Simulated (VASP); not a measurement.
# Cs2AgBiBr6: what each functional gives, and what it costs, part 3 of 6

How far up the ladder of functionals must one climb to get the gap of Cs2AgBiBr6 right? The start is a cell from a database of measured crystal structures.

VASP 6.6.1, plane waves and PAW; the level of theory is named at each step.

So far, least gap on mesh and path (eV): step 2 (bands, level LDA, k 2×2×2) 1.06; step 3 (bands, level PBEsol, k 2×2×2) 1.14; step 4 (bands, level PBE, k 2×2×2) 1.24.

### Step 5. Bands with r2SCAN, k 2×2×2

This step: r2SCAN; plane waves and PAW (Cs_sv, Ag, Bi_d, Br) (VASP 6.6.1).

r2SCAN adds the kinetic-energy density, costs more than a GGA and is run with LASPH.

The input, INCAR:

```
SYSTEM = Cs2AgBiBr6
PREC = Accurate
ENCUT = 400
EDIFF = 1E-06
NELM = 100
ISMEAR = 0
SIGMA = 0.02
LREAL = .FALSE.
ALGO = Normal
METAGGA = R2SCAN
LASPH = .TRUE.
NBANDS = 67
LORBIT = 11
LWAVE = .FALSE.
LCHARG = .FALSE.
NCORE = 8
```

The input, POSCAR:

```
Cs2AgBiBr6
1.0
    0.0000000000      5.6161000000      5.6161000000
    5.6161000000      0.0000000000      5.6161000000
    5.6161000000      5.6161000000      0.0000000000
Cs Ag Bi Br
2 1 1 6
Direct
    0.2500000000      0.2500000000      0.2500000000
    0.7500000000      0.7500000000      0.7500000000
    0.5000000000      0.5000000000      0.5000000000
    0.0000000000      0.0000000000      0.0000000000
    0.2505500000      0.7494500000      0.2505500000
    0.2505500000      0.7494500000      0.7494500000
    0.7494500000      0.2505500000      0.7494500000
    0.7494500000      0.2505500000      0.2505500000
    0.2505500000      0.2505500000      0.7494500000
    0.7494500000      0.7494500000      0.2505500000
```

The input, KPOINTS:

```
Automatic mesh
0
Gamma
2 2 2
0 0 0
```

The input, KPOINTS_OPT:

```
Line mode
12
Line-mode
Reciprocal
  0.00000000   0.00000000   0.00000000 GAMMA
  0.50000000   0.00000000   0.50000000 X

  0.50000000   0.00000000   0.50000000 X
  0.50000000   0.25000000   0.75000000 W

  0.50000000   0.25000000   0.75000000 W
  0.37500000   0.37500000   0.75000000 K

  0.37500000   0.37500000   0.75000000 K
  0.00000000   0.00000000   0.00000000 GAMMA

  0.00000000   0.00000000   0.00000000 GAMMA
  0.50000000   0.50000000   0.50000000 L

  0.50000000   0.50000000   0.50000000 L
  0.62500000   0.25000000   0.62500000 U

  0.62500000   0.25000000   0.62500000 U
  0.50000000   0.25000000   0.75000000 W

  0.50000000   0.25000000   0.75000000 W
  0.50000000   0.50000000   0.50000000 L

  0.50000000   0.50000000   0.50000000 L
  0.37500000   0.37500000   0.75000000 K

  0.62500000   0.25000000   0.62500000 U
  0.50000000   0.00000000   0.50000000 X
```

Potentials, in the order of the species: Cs_sv, Ag, Bi_d and Br (PBE family, release 64).

The run is started by

```console
mpirun -np 8 vasp_std
```

What it wrote:

```text
[banner, memory and clock lines left out]
running    8 mpi-ranks, on    1 nodes
[...]
[... a notice as in an earlier step ...]

 [... a notice as in an earlier step ...]

 LDA part: xc-table for (None), standard interpolation
 POSCAR, INCAR and KPOINTS ok, starting setup
[...]
entering main loop
       N       E                     dE             d eps       ncg     rms          rms(c)
DAV:   1     0.417841907425E+03    0.41784E+03   -0.31812E+04   402   0.937E+02
DAV:   2    -0.172714027387E+03   -0.59056E+03   -0.56111E+03   483   0.239E+02
DAV:   3    -0.240684017847E+03   -0.67970E+02   -0.67302E+02   476   0.949E+01
DAV:   4    -0.242632757065E+03   -0.19487E+01   -0.19415E+01   492   0.191E+01
[...]
DAV:  12    -0.222301881996E+03   -0.85859E-04   -0.11893E-04   492   0.416E-02    0.153E-02
DAV:  13    -0.222301895776E+03   -0.13779E-04   -0.20933E-05   484   0.255E-02    0.705E-03
DAV:  14    -0.222301896340E+03   -0.56384E-06   -0.27578E-06   452   0.780E-03
   1 F= -.22230190E+03 E0= -.22230190E+03  d E =-.131899E-19
 Start KPOINTS_OPT (optional k-point list driver)
k-point batch [1-3\120]
       N       E                     dE             ncg
DAV:   1     0.585010552319E+02   -0.77426E+03      426
DAV:   2    -0.169536004522E+04   -0.17539E+04      474
DAV:   3    -0.189276648259E+04   -0.19741E+03      484
DAV:   4    -0.189794376346E+04   -0.51773E+01      444
DAV:   5    -0.189808813830E+04   -0.14437E+00      596
DAV:   6    -0.189809029106E+04   -0.21528E-02      468
DAV:   7    -0.189809043501E+04   -0.14395E-03      628
DAV:   8    -0.189809043566E+04   -0.64952E-06      388
[...]
k-point batch [118-120\120]
       N       E                     dE             ncg
DAV:   1     0.389308644824E+02   -0.41300E+04      418
DAV:   2    -0.171849137730E+04   -0.17574E+04      491
DAV:   3    -0.190292223802E+04   -0.18443E+03      492
DAV:   4    -0.190766211442E+04   -0.47399E+01      508
DAV:   5    -0.190779820939E+04   -0.13609E+00      588
DAV:   6    -0.190779964349E+04   -0.14341E-02      532
DAV:   7    -0.190779973408E+04   -0.90589E-04      596
DAV:   8    -0.190779973456E+04   -0.48285E-06      460
```

Run time: 5.4 min. Hardware: 8 MPI ranks of Intel Xeon 6975P-C (Granite Rapids), shared host; peak memory 1.5 GiB; 43 min of CPU time.

Parts of OUTCAR (step 5):

```text
  Total        2.5897445      2.5897445      2.5897445     -0.0000000      0.0000000     -0.0000000
  in kB       11.7120526     11.7120526     11.7120526     -0.0000000      0.0000000     -0.0000000
  external PRESSURE =      11.7120526 kB  Pullay stress =       0.0000000 kB

 POSITION                                       TOTAL-FORCE (eV/Angst)
 -----------------------------------------------------------------------------------
      2.80805      2.80805      2.80805         0.000000     -0.000000      0.000000
      8.42415      8.42415      8.42415        -0.000000      0.000000     -0.000000
      5.61610      5.61610      5.61610        -0.000000     -0.000000     -0.000000
      0.00000      0.00000      0.00000        -0.000000     -0.000000      0.000000
      5.61610      2.81423      5.61610        -0.000000      0.192940      0.000000
      8.41797      5.61610      5.61610        -0.192940     -0.000000      0.000000
      5.61610      8.41797      5.61610        -0.000000     -0.192940      0.000000
      2.81423      5.61610      5.61610         0.192940     -0.000000      0.000000
      5.61610      5.61610      2.81423        -0.000000     -0.000000      0.192940
      5.61610      5.61610      8.41797        -0.000000     -0.000000     -0.192940
 -----------------------------------------------------------------------------------
    total drift:                                0.000000      0.000000      0.000000

  FREE ENERGIE OF THE ION-ELECTRON SYSTEM (eV)
  ---------------------------------------------------
  free  energy   TOTEN  =      -222.3018963398 eV

  energy  without entropy=     -222.3018963398  energy(sigma->0) =     -222.30189634

[... 2 parts as in an earlier step ...]

[... 1 further part left out ...]
[key lines of the parts left out:]
E-fermi :   1.3287
```

Electronic bands along the path, in eV, zero at the valence-band top; v1 is the highest filled band, c1 the lowest empty one:

```csv
point,v4,v3,v2,v1,c1,c2,c3,c4
Γ,-1.38,-1.38,-0.73,-0.73,2.65,2.65,2.65,4.14
0.55 of the way,-1.67,-1.39,-0.93,-0.74,2.95,2.95,3.08,4.99
X,-1.67,-1.39,-0.74,0.00,3.14,3.14,3.50,4.89
0.45 of the way,-1.67,-1.45,-0.93,-0.06,3.05,3.19,3.46,5.25
W,-1.62,-1.62,-1.33,-0.11,2.97,3.34,3.34,5.79
0.45 of the way,-1.66,-1.57,-1.22,-0.15,2.81,3.39,3.47,5.71
K,-1.67,-1.55,-1.08,-0.21,2.67,3.41,3.63,5.61
0.45 of the way,-1.65,-1.52,-1.37,-0.96,2.34,3.02,3.82,5.07
Γ,-1.38,-1.38,-0.73,-0.73,2.65,2.65,2.65,4.14
0.45 of the way,-1.59,-1.46,-1.09,-1.09,2.21,3.23,3.23,4.61
L,-1.68,-1.43,-1.36,-1.36,1.63,4.01,4.01,5.46
0.45 of the way,-1.68,-1.66,-1.30,-0.77,1.95,3.79,3.93,5.67
U,-1.67,-1.55,-1.08,-0.21,2.67,3.41,3.63,5.61
0.55 of the way,-1.66,-1.57,-1.22,-0.15,2.81,3.39,3.47,5.71
W,-1.62,-1.62,-1.33,-0.11,2.97,3.34,3.34,5.79
0.55 of the way,-1.67,-1.63,-1.32,-0.66,2.05,3.73,3.89,5.74
L,-1.68,-1.43,-1.36,-1.36,1.63,4.01,4.01,5.46
0.55 of the way,-1.67,-1.66,-1.27,-0.65,2.08,3.70,3.89,5.75
K,-1.67,-1.55,-1.08,-0.21,2.67,3.41,3.63,5.61
jump to U,-1.67,-1.55,-1.08,-0.21,2.67,3.41,3.63,5.61
0.55 of the way,-1.67,-1.43,-0.83,-0.04,3.00,3.26,3.48,5.08
X,-1.67,-1.39,-0.74,0.00,3.14,3.14,3.50,4.89
```

Of the projections kept (Cs, Ag, Bi, Br), the largest for each band there; the rest of the weight can lie on other orbitals:

```csv
point,v4,v3,v2,v1,c1,c2,c3,c4
Γ,Br 1.00,Br 1.00,Ag 0.49,Ag 0.49,Bi 0.57,Bi 0.57,Bi 0.57,Br 0.58
X,Br 0.58,Br 1.00,Ag 0.50,Br 0.55,Bi 0.58,Bi 0.58,Bi 0.58,Ag 0.58
W,Br 0.91,Br 0.91,Ag 0.49,Br 0.55,Bi 0.39,Bi 0.58,Bi 0.58,Br 0.44
K,Br 0.66,Br 0.96,Br 0.49,Br 0.55,Bi 0.45,Bi 0.58,Bi 0.53,Ag 0.44
Γ,Br 1.00,Br 1.00,Ag 0.49,Ag 0.49,Bi 0.57,Bi 0.57,Bi 0.57,Br 0.58
L,Br 0.98,Br 0.79,Br 0.59,Br 0.59,Bi 0.49,Bi 0.49,Bi 0.50,Br 0.49
```

The gap is 1.63 eV, indirect, from X to L. Against LDA that is +0.57 eV; this run took 2.1 times the core time.

### Step 6. Bands with TB-mBJ, k 2×2×2

This step: TB-mBJ; plane waves and PAW (Cs_sv, Ag, Bi_d, Br) (VASP 6.6.1).

TB-mBJ is a local potential fitted to gaps: it costs far less than a hybrid but gives no energy.

Edit INCAR of step 5 so:

```diff
@@ -4,3 +4,3 @@
 EDIFF = 1E-06
-NELM = 100
+NELM = 150
 ISMEAR = 0
@@ -9,3 +9,3 @@
 ALGO = Normal
-METAGGA = R2SCAN
+METAGGA = MBJ
 LASPH = .TRUE.
```

POSCAR is that of step 5.

KPOINTS is that of step 5.

KPOINTS_OPT is that of step 5.

The run is started by

```console
mpirun -np 8 vasp_std
```

What it wrote:

```text
[... set-up lines as in an earlier step ...]
 entering main loop
       N       E                     dE             d eps       ncg     rms          rms(c)
DAV:   1     0.363775539834E+04    0.36378E+04   -0.31238E+04   402   0.919E+02
DAV:   2     0.305817668844E+04   -0.57958E+03   -0.55129E+03   483   0.234E+02
DAV:   3     0.299200744404E+04   -0.66169E+02   -0.65490E+02   476   0.923E+01
DAV:   4     0.299015826911E+04   -0.18492E+01   -0.18424E+01   481   0.185E+01
[...]
DAV:   8     0.298872796149E+04    0.65713E+00   -0.10061E+00   444   0.455E+00    0.231E+01
DAV:   9     0.299260841365E+04    0.38805E+01   -0.60679E+00   452   0.145E+01    0.181E+01
DAV:  10     0.299236160834E+04   -0.24681E+00   -0.10014E+00   484   0.328E+00    0.186E+01
[... 130 further cycles ...]
DAV: 141     0.280241724273E+04   -0.18049E+04   -0.80626E+03   804   0.437E+02    0.239E+03
DAV: 142    -0.102658848847E+05   -0.13068E+05   -0.80754E+04   724   0.188E+03    0.454E+03
DAV: 143     0.351064195889E+04    0.13777E+05   -0.13982E+04   595   0.183E+03    0.239E+03
DAV: 144    -0.143183661700E+04   -0.49425E+04   -0.64676E+04   753   0.147E+03    0.191E+03
[...]
DAV: 148     0.423288764703E+04    0.17569E+05   -0.15708E+05   532   0.264E+03    0.441E+02
DAV: 149     0.504322985699E+03   -0.37286E+04   -0.19437E+04   804   0.695E+02    0.129E+03
DAV: 150    -0.463400308474E+04   -0.51383E+04   -0.82609E+04   718   0.166E+03
 -----------------------------------------------------------------------------
|                                                                             |
|           W    W    AA    RRRRR   N    N  II  N    N   GGGG   !!!           |
|           W    W   A  A   R    R  NN   N  II  NN   N  G    G  !!!           |
|           W    W  A    A  R    R  N N  N  II  N N  N  G       !!!           |
|           W WW W  AAAAAA  RRRRR   N  N N  II  N  N N  G  GGG   !            |
|           WW  WW  A    A  R   R   N   NN  II  N   NN  G    G                |
|           W    W  A    A  R    R  N    N  II  N    N   GGGG   !!!           |
|                                                                             |
|     The electronic self-consistency was not achieved in the given           |
|     number of steps (NELM). The forces and other quantities evaluated       |
|     might not be reliable so examine the results carefully. If you find     |
|     spurious results, we suggest increasing NELM, if you were close to      |
|     convergence or switching to a different ALGO or adjusting the           |
|     density mixing parameters otherwise.                                    |
|                                                                             |
 -----------------------------------------------------------------------------

   1 F= -.46340031E+04 E0= -.46340008E+04  d E =-.449442E-02
 Start KPOINTS_OPT (optional k-point list driver)
k-point batch [1-3\120]
       N       E                     dE             ncg
DAV:   1     0.100986937727E+05    0.92659E+04      707
DAV:   2     0.549633680076E+04   -0.46024E+04      804
DAV:   3     0.388187120960E+04   -0.16145E+04      804
DAV:   4     0.319342108792E+04   -0.68845E+03      804
[...]
DAV:  49     0.272325375003E+04   -0.14423E-05      540
DAV:  50     0.272325374891E+04   -0.11174E-05      540
DAV:  51     0.272325374818E+04   -0.73128E-06      492
[...]
k-point batch [118-120\120]
       N       E                     dE             ncg
DAV:   1     0.103497227543E+05    0.61807E+04      683
DAV:   2     0.555865497319E+04   -0.47911E+04      804
DAV:   3     0.389881088826E+04   -0.16598E+04      804
DAV:   4     0.321574239539E+04   -0.68307E+03      804
[...]
DAV:  51     0.272354276616E+04   -0.14082E-05      468
DAV:  52     0.272354276506E+04   -0.11044E-05      468
DAV:  53     0.272354276418E+04   -0.87958E-06      468
```

Elapsed: 16 min, on 8 MPI ranks; peak memory 1.6 GiB.

Parts of OUTCAR (step 6):

```text
 k-point     1 :       0.0000    0.0000    0.0000
  band No.  band energies     occupation
    ...
     40      21.7320      2.00000
     41      22.4131      2.00000
     42      23.3971      2.00000
     43      23.5982      2.00000
     44      24.5571      1.99994
     45      25.4616      0.00000
     46      26.3339      0.00000
     47      27.4809      0.00000
     48      28.2346      0.00000
     49      28.4043      0.00000
    ...

  Total     5282.6893113   5282.6893113   5282.6893113     -0.0000000      0.0000000      0.0000000
  in kB    23890.8256835  23890.8256835  23890.8256835     -0.0000000      0.0000000      0.0000000
  external PRESSURE =   23890.8256835 kB  Pullay stress =       0.0000000 kB

 POSITION                                       TOTAL-FORCE (eV/Angst)
 -----------------------------------------------------------------------------------
      2.80805      2.80805      2.80805         0.000000      0.000000      0.000000
      8.42415      8.42415      8.42415        -0.000000     -0.000000      0.000000
      5.61610      5.61610      5.61610        -0.000000      0.000000      0.000000
      0.00000      0.00000      0.00000        -0.000000      0.000000      0.000000
      5.61610      2.81423      5.61610        -0.000000     -6.616587      0.000000
      8.41797      5.61610      5.61610         6.616587      0.000000      0.000000
      5.61610      8.41797      5.61610        -0.000000      6.616587      0.000000
      2.81423      5.61610      5.61610        -6.616587      0.000000      0.000000
      5.61610      5.61610      2.81423        -0.000000      0.000000     -6.616587
      5.61610      5.61610      8.41797        -0.000000      0.000000      6.616587
 -----------------------------------------------------------------------------------
    total drift:                               -0.000000      0.000000      0.000000

  FREE ENERGIE OF THE ION-ELECTRON SYSTEM (eV)
  ---------------------------------------------------
  free  energy   TOTEN  =     -4634.0030847428 eV

  energy  without entropy=    -4633.9985903208  energy(sigma->0) =    -4634.00083753

[... 8 parts as in an earlier step ...]

[... 8 further parts left out ...]
[key lines of the parts left out:]
E-fermi :  24.6138
```

The electronic loop ended without reaching EDIFF, so its numbers are not used.

### Going back to the run that failed

The band run in step 6 didn't reach self-consistency in the 150 steps that NELM allowed. Late in its longest cycle it stood at:

```text
DAV: 148     0.423288764703E+04    0.17569E+05   -0.15708E+05   532   0.264E+03    0.441E+02
DAV: 149     0.504322985699E+03   -0.37286E+04   -0.19437E+04   804   0.695E+02    0.129E+03
DAV: 150    -0.463400308474E+04   -0.51383E+04   -0.82609E+04   718   0.166E+03
```

VASP says so:

```text
 -----------------------------------------------------------------------------
|                                                                             |
|           W    W    AA    RRRRR   N    N  II  N    N   GGGG   !!!           |
|           W    W   A  A   R    R  NN   N  II  NN   N  G    G  !!!           |
|           W    W  A    A  R    R  N N  N  II  N N  N  G       !!!           |
|           W WW W  AAAAAA  RRRRR   N  N N  II  N  N N  G  GGG   !            |
|           WW  WW  A    A  R   R   N   NN  II  N   NN  G    G                |
|           W    W  A    A  R    R  N    N  II  N    N   GGGG   !!!           |
|                                                                             |
|     The electronic self-consistency was not achieved in the given           |
|     number of steps (NELM). The forces and other quantities evaluated       |
|     might not be reliable so examine the results carefully. If you find     |
|     spurious results, we suggest increasing NELM, if you were close to      |
|     convergence or switching to a different ALGO or adjusting the           |
|     density mixing parameters otherwise.                                    |
|                                                                             |
 -----------------------------------------------------------------------------
```

The new tries, beside the failed run:

| run | outcome | wall time |
| --- | --- | --- |
| first run | not converged after 150 cycles | 16 min |
| the same settings | not converged after 150 cycles | 14 min |
| gentler mixing of the density and more electronic steps | not converged after 500 cycles | 15 min |
| the data sets Cs_sv_GW + Ag_sv_GW + Bi_d_GW + Br_GW at 520 eV and more electronic steps | not converged after 300 cycles | 14 min |
| the data sets Cs_sv_GW + Ag_sv_GW + Bi_sv_GW + Br_sv_GW at 520 eV and more electronic steps | converged after 126 cycles | 32 min |

The first run was on 8 MPI ranks of Intel Xeon 6975P-C (Granite Rapids), shared host. The new runs used another build of VASP 6.6.1, on 16 MPI ranks of AMD EPYC (Zen 4) in a virtual machine, shared host. The input that converged differs from the first in these lines:

```diff
-ENCUT = 400
+ENCUT = 520
-NELM = 150
+NELM = 300
-NBANDS = 67
```

Started by `mpirun -np 16 vasp_std`, its self-consistent cycle, ahead of the band path, ends with:

```text
DAV: 124     0.299999750757E+04   -0.94276E-05   -0.14873E-07   456   0.255E-02    0.861E-03
DAV: 125     0.299999750178E+04   -0.57892E-05   -0.15124E-07   456   0.271E-02    0.948E-03
DAV: 126     0.299999750151E+04   -0.26978E-06   -0.14655E-07   456   0.252E-02
   1 F= 0.29999975E+04 E0= 0.29999975E+04  d E =0.000000E+00
```

Among its results: gap 2.239 eV. The run that converged has the data sets Cs_sv_GW, Ag_sv_GW, Bi_sv_GW and Br_sv_GW in place of Cs_sv, Ag, Bi_d and Br. Gentler mixing on the first data sets didn't help. The new run's energies have another zero than those of runs on the first data sets.

[end of part 3 of 6]

[Lines on the potential files, build, host, timing and source positions are cut from VASP's logs without a mark.]

[Logs are printed without paths, hosts, clocks, repeated set-up lines and the standing remarks that a program may print on its own settings, such as how far it seeks lower states.]

[Hosts, paths, dates, database ids (printed as entryN), source tags and the programs' standing remarks are cut or masked in the printed files.]
